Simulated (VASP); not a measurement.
# GW-BSE spectrum of BaTiO3, part 4 of 4

What does the electron-hole attraction do to the spectrum of BaTiO3? The cell has space group Pm-3m. The start is a cell from a database of measured crystal structures.

VASP 6.6.1, plane waves and PAW; the level of theory is named at each step.

So far, quasiparticle gap on the mesh (eV): step 4 (G0W0) 3.57.

## (7) Independent quasiparticles

This step: BSE on G0W0 on LDA, independent quasiparticles, no spin polarisation; plane waves and PAW (Ba_sv_GW, Ti_sv_GW, O_GW) (VASP 6.6.1).

With LADDER and LHARTREE off the pairs don't interact at all, so the lowest line must equal the direct gap.

Contents of INCAR:

```
SYSTEM = BaTiO3
PREC = Accurate
ENCUT = 440
ISMEAR = 0
SIGMA = 0.01
LREAL = .FALSE.
GGA = CA
NBANDS = 152
LASPH = .TRUE.
ALGO = BSE
NBANDSO = 6
NBANDSV = 5
OMEGAMAX = 25
NEDOS = 1000
CSHIFT = 0.1
PRECFOCK = Fast
LWAVE = .FALSE.
LCHARG = .FALSE.
ENCUTGW = 100
ANTIRES = 0
LADDER = .FALSE.
LHARTREE = .FALSE.
```

Contents of POSCAR:

```
BaTiO3
1.0
    4.0060000000      0.0000000000      0.0000000000
    0.0000000000      4.0060000000      0.0000000000
    0.0000000000      0.0000000000      4.0060000000
Ba Ti O
1 1 3
Direct
    0.5000000000      0.5000000000      0.5000000000
    0.0000000000      0.0000000000      0.0000000000
    0.5000000000      0.0000000000      0.0000000000
    0.0000000000      0.5000000000      0.0000000000
    0.0000000000      0.0000000000      0.5000000000
```

Contents of KPOINTS:

```
Automatic mesh
0
Gamma
6 6 6
0 0 0
```

The projector-augmented-wave data sets are Ba_sv_GW, Ti_sv_GW and O_GW (LDA family, release 64).

Command:

```sh
> mpirun -np 8 vasp_std
```

Output:

```text
[banner, memory and clock lines left out]
 LDA part: xc-table for (Slater(with rela. corr.)+CA(PZ))
 , standard interpolation
 found WAVECAR, reading the header
 POSCAR, INCAR and KPOINTS ok, starting setup
 FFT: planning ... GRIDC
 FFT: planning ... GRID_SOFT
 FFT: planning ... GRID
 reading WAVECAR
 the WAVECAR file was read successfully
 initial charge from wavefunction
 available memory per node:    100.94 GB, setting MAXMEM to    103366

 Doing            0  frequencies on each core in blocks of            0
 parallelization over k-points
 Using distributed matrix
 Using distributed eigensolver
 allocating two-electron 4 orbital integral table    6    5    6    5
 BSE setting up matrix
 available memory per node:    100.64 GB, setting MAXMEM to    103051
 Calculate matrix elements of the BSE Hamiltonian:
 Workload is divided into blocks of two-electron 4 orbital integrals computed in
  parallel.
 Each block/integral has dimensions  of (   6,   5,   6,   5) orbitals
 Total number of blocks/integrals:                23436
 Number of spins:                                     1
 Number of kpoints:                                 216
 Spin channel:                                        1
  Number of blocks of unoccupied bands:               1
  Number of blocks of occupied bands:                 1
 Number of rows/columns of blocks:                  216

                                                        Time (sec)
               Integrals                 Ranks       Real         CPU
  [         1 -       1728/     23436]     8         0.33        0.00
  [      1729 -       3456/     23436]     8         0.61        0.00
  [      3457 -       5184/     23436]     8         0.89        0.00
  [      5185 -       6912/     23436]     8         1.18        0.00
  [      6913 -       8640/     23436]     8         1.46        0.00
  [      8641 -      10368/     23436]     8         1.74        0.00
  [     10369 -      12096/     23436]     8         2.02        0.00
  [     12097 -      13824/     23436]     8         2.30        0.00
  [     13825 -      15552/     23436]     8         2.59        0.00
  [     15553 -      17280/     23436]     8         2.88        0.00
  [     17281 -      19008/     23436]     8         3.18        0.00
  [     19009 -      20736/     23436]     8         3.48        0.00
  [     20737 -      22464/     23436]     8         3.86        0.00
  [     22465 -      23328/     23436]     8         4.01        0.00
  [     23329 -      23436/     23436]     8         4.06        0.00

[... 7 parts as in an earlier step ...]
```

It took 43 s on 8 MPI ranks of AMD EPYC 7R43, shared host; peak memory 4.9 GiB.

OUTCAR, selected parts (step 7):

```text
   NELECT =      40.0000    total number of electrons

 E-fermi :   6.7028

[... 8 parts as in an earlier step ...]

[... 2 further parts left out ...]
```

Numbers from this step:

```yaml
lowest_excitation: 3.651 eV
```

The imaginary dielectric function has structure finer than the step of the table below, so its rows give means over 0.5 eV, whole bins alone (the curve runs from 0 to 25 eV). Peaks (eV: height): xx 3.88: 2.16, 5.38: 8.13, 6.18: 8.05, 7.43: 4.32, 8.18: 3.03, 9.76: 2.60; zz 3.88: 2.16, 5.38: 8.13, 6.18: 8.05, 7.43: 4.32, 8.18: 3.06, 9.76: 2.60.

From 6 filled and 5 empty bands alone, without any pair above OMEGAMAX = 25 eV, so strength is missing wherever others contribute; lines are broadened by CSHIFT, which also makes the tail under the first line. Table of imaginary dielectric function by photon energy; means over each step:

| photon energy (eV) | xx | zz |
| --- | --- | --- |
| 0.5 | 0.00767 | 0.00770 |
| 1.0 | 0.0163 | 0.0163 |
| 1.5 | 0.0271 | 0.0271 |
| 2.0 | 0.0425 | 0.0425 |
| 2.5 | 0.0685 | 0.0685 |
| 3.0 | 0.129 | 0.129 |
| 3.5 | 0.624 | 0.624 |
| 4.0 | 1.64 | 1.64 |
| 4.5 | 2.65 | 2.65 |
| 5.0 | 4.66 | 4.66 |
| 5.5 | 6.87 | 6.87 |
| 6.0 | 7.33 | 7.33 |
| 6.5 | 5.08 | 5.09 |
| 7.0 | 3.38 | 3.38 |
| 7.5 | 3.20 | 3.21 |
| 8.0 | 2.05 | 2.12 |
| 8.5 | 2.56 | 2.57 |
| 9.0 | 1.68 | 1.68 |
| 9.5 | 2.01 | 2.01 |
| 10.0 | 1.61 | 1.62 |
| 10.5 | 0.963 | 1.00 |
| 11.0 | 0.381 | 0.384 |
| 11.5 | 0.324 | 0.325 |
| 12.0 | 0.0998 | 0.100 |
| 12.5 | 0.0498 | 0.0500 |
| 13.0 | 0.0274 | 0.0276 |
| 13.5 | 0.0207 | 0.0208 |
| 14.0 | 0.0166 | 0.0167 |
| 14.5 | 0.0137 | 0.0137 |
| 15.0 | 0.0115 | 0.0116 |
| 15.5 | 0.00982 | 0.00990 |
| 16.0 | 0.00853 | 0.00853 |
| 16.5 | 0.00743 | 0.00747 |
| 17.0 | 0.00656 | 0.00656 |
| 17.5 | 0.00582 | 0.00586 |
| 18.0 | 0.00518 | 0.00522 |
| 18.5 | 0.00466 | 0.00468 |
| 19.0 | 0.00421 | 0.00422 |
| 19.5 | 0.00381 | 0.00383 |
| 20.0 | 0.00347 | 0.00347 |
| 20.5 | 0.00315 | 0.00318 |
| 21.0 | 0.00289 | 0.00291 |
| 21.5 | 0.00265 | 0.00266 |
| 22.0 | 0.00245 | 0.00245 |
| 22.5 | 0.00226 | 0.00227 |
| 23.0 | 0.00209 | 0.00210 |
| 23.5 | 0.00194 | 0.00195 |
| 24.0 | 0.00180 | 0.00182 |
| 24.5 | 0.00168 | 0.00168 |

The lowest excitation lies at 3.651 eV, +293 meV against the Tamm-Dancoff singlet. Peak heights aren't converged with the mesh, least of all at the onset.

## (8) Summary

This step: BSE on G0W0 on LDA; plane waves and PAW (VASP 6.6.1).

No new run; the numbers come from the runs before.

Cost is wall time times ranks on a shared host, for this step alone, without the steps before it. Excitations by level:

| level | first excitation (eV) | cost (core minutes) |
| --- | --- | --- |
| BSE, Tamm-Dancoff | 3.359 | 18.8 |
| without the electron-hole attraction | 3.652 | 11.47 |
| independent quasiparticles | 3.651 | 5.73 |

## (9) What came out

```yaml
bse_tamm_dancoff: lowest vertical excitation 3.359 eV; direct gap 3.652 eV
without_the_electron_hole_attraction: lowest vertical excitation 3.652 eV; direct gap 3.652 eV
independent_quasiparticles: lowest vertical excitation 3.651 eV; direct gap 3.652 eV
```

In words: The Bethe-Salpeter equation puts the lowest vertical singlet excitation at 3.359 eV, 0.29 eV below the direct gap of 3.652 eV; the states within 10 meV of it carry 47 % of the strength of the strongest such group among the lowest 40 states. The attraction moves the centre of weight of eps2 xx over the computed range by -0.99 eV against the run without the attraction, a shift that holds the same mesh error. The binding energy was not obtained: in a well-screened crystal the exciton spreads over many cells, and on this mesh its distance from the gap is set by the mesh and is far too large. On such a mesh the heights of single peaks aren't converged either. Bands, response cutoff and mesh of the GW step weren't tested in this session. Only vertical pairs enter; the least gap on the mesh is indirect, 3.569 eV, and its phonon-assisted absorption is absent. Only the bands set by NBANDSO and NBANDSV form pairs, and any pair above OMEGAMAX = 25 eV is dropped, so the spectrum is that of this window; the window can cut degenerate bands. VASP warned in the GW step that its automatic frequency mesh may not suit quasiparticle energies. Spin-orbit coupling is left out; with Ba in the cell it can split or shift band edges, by an amount that depends on which atoms form them and isn't tested here. The given cell is kept, although it stands at -11.9 GPa at LDA and ENCUT = 440 eV, which holds the mismatch of the given cell with this functional and any basis-set error. Not tabulated here, as repeats of values shown or as unfit to read for their mesh, reference level or band range: eps2 curves (empty bands); eps1 curves and static values (BSE, empty bands, independent quasiparticles, without the electron-hole attraction); exciton binding energies (BSE); line lists of runs without attraction (independent quasiparticles, without the electron-hole attraction).

## Correction: the frequency grid was too coarse

The run discussed here is from an earlier part, so its input isn't shown above.

The log of the G0W0 run holds a warning that should have been acted on:

```text
 -----------------------------------------------------------------------------
|                                                                             |
|           W    W    AA    RRRRR   N    N  II  N    N   GGGG   !!!           |
|           W    W   A  A   R    R  NN   N  II  NN   N  G    G  !!!           |
|           W    W  A    A  R    R  N N  N  II  N N  N  G       !!!           |
|           W WW W  AAAAAA  RRRRR   N  N N  II  N  N N  G  GGG   !            |
|           WW  WW  A    A  R   R   N   NN  II  N   NN  G    G                |
|           W    W  A    A  R    R  N    N  II  N    N   GGGG   !!!           |
|                                                                             |
|     Automatic setting of frequency mesh for GW failed. Frequency mesh       |
|     properly not suitable for determining QP energies. Consider             |
|     increasing number of kpoints.                                           |
|                                                                             |
 -----------------------------------------------------------------------------
```

With NOMEGA = 48 and the range left to VASP, the grid reaches 258 eV, and near 10 eV its points lie 0.70 eV apart. Its first step, 0.83 eV, is too large beside a starting gap of 1.71 eV. The warning suggests more k points, but the grid itself can be refined on the same mesh. A coarse grid also brings a wide broadening, because the default CSHIFT goes as OMEGAMAX/NOMEGA, and that shifts the quasiparticle levels.

The rerun takes more frequencies, sets the end of the grid's dense part (OMEGAMAX), and fixes CSHIFT so that grid and broadening can be tested one at a time. After a fresh ground state and empty bands, the GW step runs with these changes:

```diff
-NOMEGA = 48
+NOMEGA = 384
+KPAR = 2
+MAXMEM = 1400
+OMEGAMAX = 30
+CSHIFT = 0.2
```

MAXMEM only caps each rank's memory and KPAR shares the k points among the ranks. The series that tests it:

| run | NOMEGA | OMEGAMAX (eV) | CSHIFT (eV) | spacing near 10 eV (eV) | grid warning | gap (eV) | wall time |
| --- | --- | --- | --- | --- | --- | --- | --- |
| first run | 48 | default | default | 0.70 | yes | 3.569 | 16 min |
| the same again | 48 | default | default | 0.70 | yes | 3.570 | 8.2 min |
| test | 192 | 30 | 0.4 | 0.30 | no | 3.349 | 6.9 min |
| test | 192 | 30 | 0.2 | 0.30 | no | 3.322 | 7.5 min |
| rerun | 384 | 30 | 0.2 | 0.15 | no | 3.327 | 7.1 min |

Doubling the grid from 192 to 384 points moves the gap by 5 meV, and the warning is gone. Halving the broadening from 0.4 to 0.2 eV moves it by 27 meV. So the frequency integration is now good to about 0.03 eV. The first run was on 8 MPI ranks of AMD EPYC 7R43 (Zen 3), shared host. The new runs used another build of VASP 6.6.1, on 16 MPI ranks of AMD EPYC (Zen 4) in a virtual machine, shared host.

The Bethe-Salpeter steps read the quasiparticle levels and the screening, so they were run again on the new ones:

| step | lowest excitation, first (eV) | rerun (eV) | below the direct gap, first (eV) | below it, rerun (eV) | wall time |
| --- | --- | --- | --- | --- | --- |
| BSE, Tamm-Dancoff | 3.359 | 3.139 | 0.293 | 0.278 | 2.4 min → 2.1 min |
| without the electron-hole attraction | 3.652 | 3.416 | 0.000 | 0.000 | 86 s → 94 s |
| independent quasiparticles | 3.651 | 3.416 | 0.000 | 0.000 | 43 s → 47 s |

The quasiparticle gap on this mesh is 3.33 eV, not 3.57 eV: the first grid put it 0.24 eV (7 %) too high. The smallest direct gap goes from 3.65 to 3.42 eV. Any other number above that rests on the quasiparticle levels is still that of the coarse grid. Convergence in the bands, the response cutoff and the k mesh is a separate matter, which this test doesn't settle.

[Lines on the potential files, build, host, timing and source positions are cut from VASP's logs without a mark.]

[Logs are printed without paths, hosts, clocks, repeated set-up lines and the standing remarks that a program may print on its own settings, such as how far it seeks lower states.]

[Hosts, paths, dates, database ids (printed as entryN), source tags and the programs' standing remarks are cut or masked in the printed files.]

[Pressures printed for these runs are not shown converged in the cutoff: they can be off by several GPa and have the wrong sign.]
